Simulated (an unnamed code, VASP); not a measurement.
# Cross-check of HfO2 between VASP and the unnamed code, part 3 of 3

One calculation is typed for both programs; each brings its own data sets. How far apart do they land? The cell is taken from a series of runs on this material, whose earlier steps may have relaxed, scaled, displaced or heated it; both programs get it as it stands.

VASP 6.6.1 and the unnamed code.

So far: unnamed code: zone-centre phonons, PBE, pair 1; Comparison; What the set-up changes; VASP: zone-centre phonons, PBE, pair 2; the unnamed code: zone-centre phonons, PBE, pair 2; Side by side.

**9. The unnamed code: zone-centre phonons, PBE, pair 3**

Level of this step: the unnamed code beside VASP: Kohn-Sham DFT, plane waves, PBE (unnamed code).

Second derivatives magnify differences that forces hide, and they need a tight electronic threshold.

The cell is taken from a series of runs on this material, whose earlier steps may have relaxed, scaled, displaced or heated it; both programs get it as it stands.

input.yaml reads:

```yaml
crystal:
  lattice:
    - [3.4150024424, 0.0, 0.0]
    - [-1.7075012212, 2.816646542, 0.0]
    - [0.0, 0.0, 28.308]
  atoms:
    - { symbol: Hf, position: [0.0, 0.0, 0.3532570298] }
    - { symbol: O, position: [0.3348839626, 0.6697679253, 0.38624009] }
    - { symbol: O, position: [0.6651160374, 0.3302320747, 0.3202739696] }
  periodic: [true, true, false]
kpoints:
  mp_grid: { grid: [9, 9, 1] }
hamiltonian:
  xc: pbe
  pseudopotentials: { kind: paw, paw: { folder: soft_1 } }
scf:
  occupations: { method: fixed }
output:
  eigenvalues: true
phonons:
  method: dfpt
```

On the command line:

```bash
> dft run input.yaml --threads 4 --pin off --max-ram 16384MiB --backend cpu --events-out ev --progress --plain --runs-dir out
```

Numbers of over 12 decimals in the logs are rounded to 6 here.

Log:

```text
[...]
Crystal: 3 atoms, lattice volume = 272.291 Å³
Basis set: ecut = 420 eV, 5407 PW (Γ), exchange–correlation on 48×48×384 points (8 copies of the dense FFT grid, shifted against one another)
Bands: 23, of which v1, the nominal top of the filled ones, is band 19 counted from 1 (18 counted from 0)
Symmetry: 4 space group operations
[...]
k-point 2: bands = [... 15 lower, -10.2810, -8.9695, -8.5014, -7.6907, -2.7792, -1.9147, -1.6724, -0.1337]
  k-point 24: bands = [... 15 lower, -10.1032, -8.9248, -8.7599, -7.6790, -2.4577, -1.7665, -1.7414, 0.6195]
[...]
ASR residual: 1.524e-4 → 0.000e0 eV/Å²; symmetrization residual: 4.777e-6 eV/Å²
[...]
ASR residual per site (eV/Å²): 4.16e-5 1.52e-4 1.52e-4
  Γ frequencies (cm⁻¹): 0.00 0.00 0.00 168.65 238.99 467.36 499.55 500.07 522.46
[...]
[key lines of the parts left out:]
SCF converged after 13 iterations
Free energy (F): -16861.735593 eV
Fermi energy:    -7.581509 eV
```

Wall time 51 s (4 threads of Arm Neoverse V1, shared host); peak memory 0.97 GiB.

**10. VASP: zone-centre phonons, PBE, pair 3**

The same cell, functional and mesh now go to VASP, with its own data sets.

INCAR reads:

```
SYSTEM = HfO2
PREC = Accurate
ENCUT = 600
EDIFF = 1E-08
NELM = 120
ISMEAR = 0
SIGMA = 0.01
LREAL = .FALSE.
ALGO = Normal
GGA = PE
NBANDS = 17
LASPH = .TRUE.
LORBIT = 11
LWAVE = .FALSE.
LCHARG = .FALSE.
ISIF = 2
LDIPOL = .TRUE.
IDIPOL = 3
DIPOL = 0.5 0.5 0.353
LVHAR = .TRUE.
IBRION = 8
GGA_COMPAT = .FALSE.
EFERMI = MIDGAP
NELMDL = -8
KPAR = 2
```

POSCAR reads:

```
HfO2
1.0
    3.4150024424      0.0000000000      0.0000000000
   -1.7075012212      2.8166465420      0.0000000000
    0.0000000000      0.0000000000     28.3080000000
Hf O
1 2
Direct
    0.0000000000      0.0000000000      0.3532570298
    0.3348839626      0.6697679253      0.3862400900
    0.6651160374      0.3302320747      0.3202739696
```

KPOINTS reads:

```
Automatic mesh
0
Gamma
9 9 1
0 0 0
```

The projector-augmented-wave data sets are Hf_pv and O (PBE family, release 64).

On the command line:

```bash
> mpirun -np 2 vasp_std
```

Log:

```text
[... set-up lines as in an earlier step ...]
 entering main loop
       N       E                     dE             d eps       ncg     rms          rms(c)
DAV:   1     0.155855605182E+03    0.15586E+03   -0.10457E+04  1050   0.105E+03
DAV:   2    -0.105423491301E+02   -0.16640E+03   -0.16064E+03  1176   0.219E+02
DAV:   3    -0.351227433101E+02   -0.24580E+02   -0.24507E+02  1011   0.881E+01
DAV:   4    -0.355924123314E+02   -0.46967E+00   -0.46849E+00  1260   0.135E+01
[...]
DAV:  27    -0.297104313928E+02   -0.14438E-06   -0.54683E-10   808   0.103E-04    0.219E-05
DAV:  28    -0.297104314211E+02   -0.28269E-07    0.50692E-11   841   0.522E-05    0.223E-05
DAV:  29    -0.297104314307E+02   -0.96204E-08    0.19047E-10   824   0.338E-05
   1 F= -.29710431E+02 E0= -.29710431E+02  d E =0.000000E+00
 Linear response reoptimize wavefunctions to high precision
DAV:   1    -0.297104314346E+02   -0.39081E-08    0.21076E-10   881   0.186E-05
DAV:   2    -0.297104314346E+02   -0.25466E-10    0.22148E-10   852   0.390E-06
 Linear response DOF=           6
 Linear response progress:
[...]
RMM:  10    -0.363978645886E+00   -0.30729E-05   -0.92188E-09  1559   0.389E-04    0.311E-04
RMM:  11    -0.363977785073E+00    0.86081E-06   -0.60145E-12  1583   0.267E-04    0.233E-04
RMM:  12    -0.363977782430E+00    0.26428E-08    0.23394E-08  1640   0.124E-04    0.293E-05
 first order change of Fermi-energy   0.17591E+00
 force on displaced ion       2 direction 2 :   0.000  -8.880  -0.927
 Linear response progress:
  Degree of freedom:   6/  6
       N       E                     dE             d eps       ncg     rms          rms(c)
RMM:   1    -0.396716644783E+00   -0.39672E+00    0.24958E-01  2033   0.384E+00
RMM:   2    -0.382345606895E+00    0.14371E-01   -0.10649E-02  1489   0.695E-01    0.649E-01
RMM:   3    -0.382973497784E+00   -0.62789E-03   -0.35423E-03  1454   0.307E-01    0.407E-01
RMM:   4    -0.384058756795E+00   -0.10853E-02   -0.15126E-03  1504   0.218E-01    0.110E-01
[...]
RMM:  24    -0.383901245495E+00   -0.20689E-07    0.81954E-09  1613   0.783E-05    0.635E-07
RMM:  25    -0.383901256216E+00   -0.10721E-07    0.13827E-08  1603   0.776E-05    0.648E-07
RMM:  26    -0.383901260120E+00   -0.39043E-08   -0.36207E-08  1560   0.774E-05    0.362E-07
 first order change of Fermi-energy  -0.12883E+01
 force on displaced ion       2 direction 3 :  -0.000  -0.992 -12.428
 Linear response finished
```

From OUTCAR (step 10):

```text
  Total       -5.1105499     -1.8139036     -0.4298310      0.0000000     -0.0361392      0.0000000
  in kB      -30.0708470    -10.6731408     -2.5291566      0.0000000     -0.2126458      0.0000000
  external PRESSURE =     -14.4243815 kB  Pullay stress =       0.0000000 kB

 POSITION                                       TOTAL-FORCE (eV/Angst)
 -----------------------------------------------------------------------------------
      0.00000      0.00000     10.00000         0.000000      0.000000      0.000000
     -0.00000      1.88650     10.93368        -0.000000     -0.019694     -0.185121
      1.70750      0.93015      9.06632         0.000000      0.019694      0.185121
 -----------------------------------------------------------------------------------
    total drift:                                0.000000     -0.000005     -0.000029

[... 1 part as in an earlier step ...]

[... 1 further part left out ...]
```

**11. Side by side**

What differs besides the data sets and the points named for the pairs above, as far as they apply: the data sets hold 38 valence electrons in the unnamed code (on its PAW soft_1 files) and 22 in VASP. Total energies have different zeros and are not compared.

Compared:

```tsv
quantity	unnamed code	VASP	difference
frequency 1 of the sorted lists (cm⁻¹)	0.0	-46.7	+46.7
```

That frequency is where the two lists differ most. Here are all the zone-centre modes by rising frequency (cm⁻¹; imaginary ones negative). Three are rigid translations and should lie at zero:

```tsv
program	modes
unnamed code	0.0, 0.0, 0.0, 168.7, 239.0, 467.4, 499.6, 500.1, 522.5
VASP	-46.7, -0.1, 0.0, 159.8, 231.8, 457.8, 461.9, 496.6, 520.3
```

Not compared: the zone-centre modes one by one (VASP has an acoustic mode far from zero). Where the cell holds vacuum, a pressure given here is an average over it and none of the material.

**12. What came out**

| Property | Result |
| --- | --- |
| difference in frequency 1 of the sorted lists (zone-centre phonons, PBE, pair 1) | 46 cm⁻¹ |
| difference in frequency 1 of the sorted lists (zone-centre phonons, PBE, pair 2) | 46 cm⁻¹ |
| difference in frequency 1 of the sorted lists (zone-centre phonons, PBE, pair 3) | 47 cm⁻¹ |

In words: The difference in frequency 1 of the sorted lists is 46 cm⁻¹ (zone-centre phonons, PBE, pair 1). The data sets hold unlike numbers of valence electrons (38 in the unnamed code and 22 in VASP), so part of the differences may come from the potentials. Zone-centre phonons, PBE, pair 1, VASP with the data sets Hf_sv and O: the difference in frequency 1 of the sorted lists goes from 46 to 246 cm⁻¹. What causes the difference of the zone-centre phonons, PBE, pair 2 pair stays open here. What causes the difference of the zone-centre phonons, PBE, pair 3 pair stays open here. How closely two codes agree says nothing of how well the functional describes the real material.

**Correction: the dipole correction in a response run**

Steps 2 and 6, named below, aren't in this part.

The input of VASP's phonon run in step 10 combines linear response (IBRION = 8) with the dipole correction (LDIPOL). VASP doesn't warn of that, but in this version the combination can spoil the modes that move atoms along the normal. The modes show it: a free slab can be moved in any direction at no cost, so three of them must be zero, yet only two lie within 10 cm⁻¹ of zero.

The rerun leaves the dipole correction out. Changes to INCAR:

```diff
-LDIPOL = .TRUE.
-IDIPOL = 3
-DIPOL = 0.5 0.5 0.353
-LVHAR = .TRUE.
-KPAR = 2
+KPAR = 8
```

KPAR shares the k points among the ranks. The runs side by side:

| run | LDIPOL |
| --- | --- |
| first run | on |
| rerun | off |
| finite displacements | on |

The modes in cm⁻¹, with imaginary ones negative and each column sorted, so that a row need not be the same vibration throughout:

| no. | first run | rerun | finite displacements | unnamed code, unchanged |
| --- | --- | --- | --- | --- |
| 1 | -46.7 | -0.2 | -0.2 | 0.0 |
| 2 | -0.1 | -0.1 | -0.1 | 0.0 |
| 3 | 0.0 | 0.0 | -0.1 | 0.0 |
| 4 | 159.8 | 159.8 | 159.9 | 168.7 |
| 5 | 231.8 | 233.6 | 233.9 | 239.0 |
| 6 | 457.8 | 461.9 | 461.7 | 467.4 |
| 7 | 461.9 | 493.9 | 496.6 | 499.6 |
| 8 | 496.6 | 496.3 | 500.3 | 500.1 |
| 9 | 520.3 | 519.4 | 519.9 | 522.5 |

Finite displacements (IBRION = 6) are an independent check, and do work with the dipole correction. Row by row, the rerun and that check differ by at most 4.1 cm⁻¹. The first run was on 2 MPI ranks of Intel Xeon 6975P-C (Granite Rapids), shared host. The new runs used another build of VASP 6.6.1, on 8 MPI ranks of AMD EPYC (Zen 3) in a virtual machine, shared host.

The same test was made on these other runs of the study (modes are numbered from the lowest):

| run | quantity | first | rerun |
| --- | --- | --- | --- |
| PBE phonon run, Hf_pv + O, first cell vector 3.382 Å (step 2) | mode 1 (cm⁻¹) | -45.5 | -0.3 |
|  | mode 7 (cm⁻¹) | 470.2 | 497.6 |
| PBE phonon run, Hf_sv + O, first cell vector 3.382 Å | mode 1 (cm⁻¹) | -245.9 | -0.2 |
|  | mode 6 (cm⁻¹) | 376.6 | 473.2 |
| PBE phonon run, Hf_pv + O, first cell vector 3.252 Å (step 6) | mode 1 (cm⁻¹) | -46.5 | -0.3 |
|  | mode 7 (cm⁻¹) | 471.0 | 497.6 |

The run with the data sets Hf_sv and O had the dipole correction on too, so the difference in frequency given for it above doesn't measure what the data sets change. Row by row, its rerun and the unnamed code differ by at most 5.0 cm⁻¹.

Row by row, the first run and the rerun differ most at no. 1 (-46.7 against -0.2 cm⁻¹) and no. 7 (461.9 against 493.9 cm⁻¹). Row by row, the rerun and the unnamed code differ most at no. 4 (159.8 against 168.7 cm⁻¹) and no. 7 (493.9 against 499.6 cm⁻¹). The new values replace the first ones. Whatever else rests on the first run is still printed as it gave it, and may be off too.

[Lines on the potential files, build, host, timing and source positions are cut from VASP's logs without a mark.]

[Logs are printed without paths, hosts, clocks, repeated set-up lines and the standing remarks that a program may print on its own settings, such as how far it seeks lower states.]

[Hosts, paths, dates, database ids (printed as entryN), source tags and the programs' standing remarks are cut or masked in the printed files.]

[VASP runs that did not converge can be left out without a line of their own.]
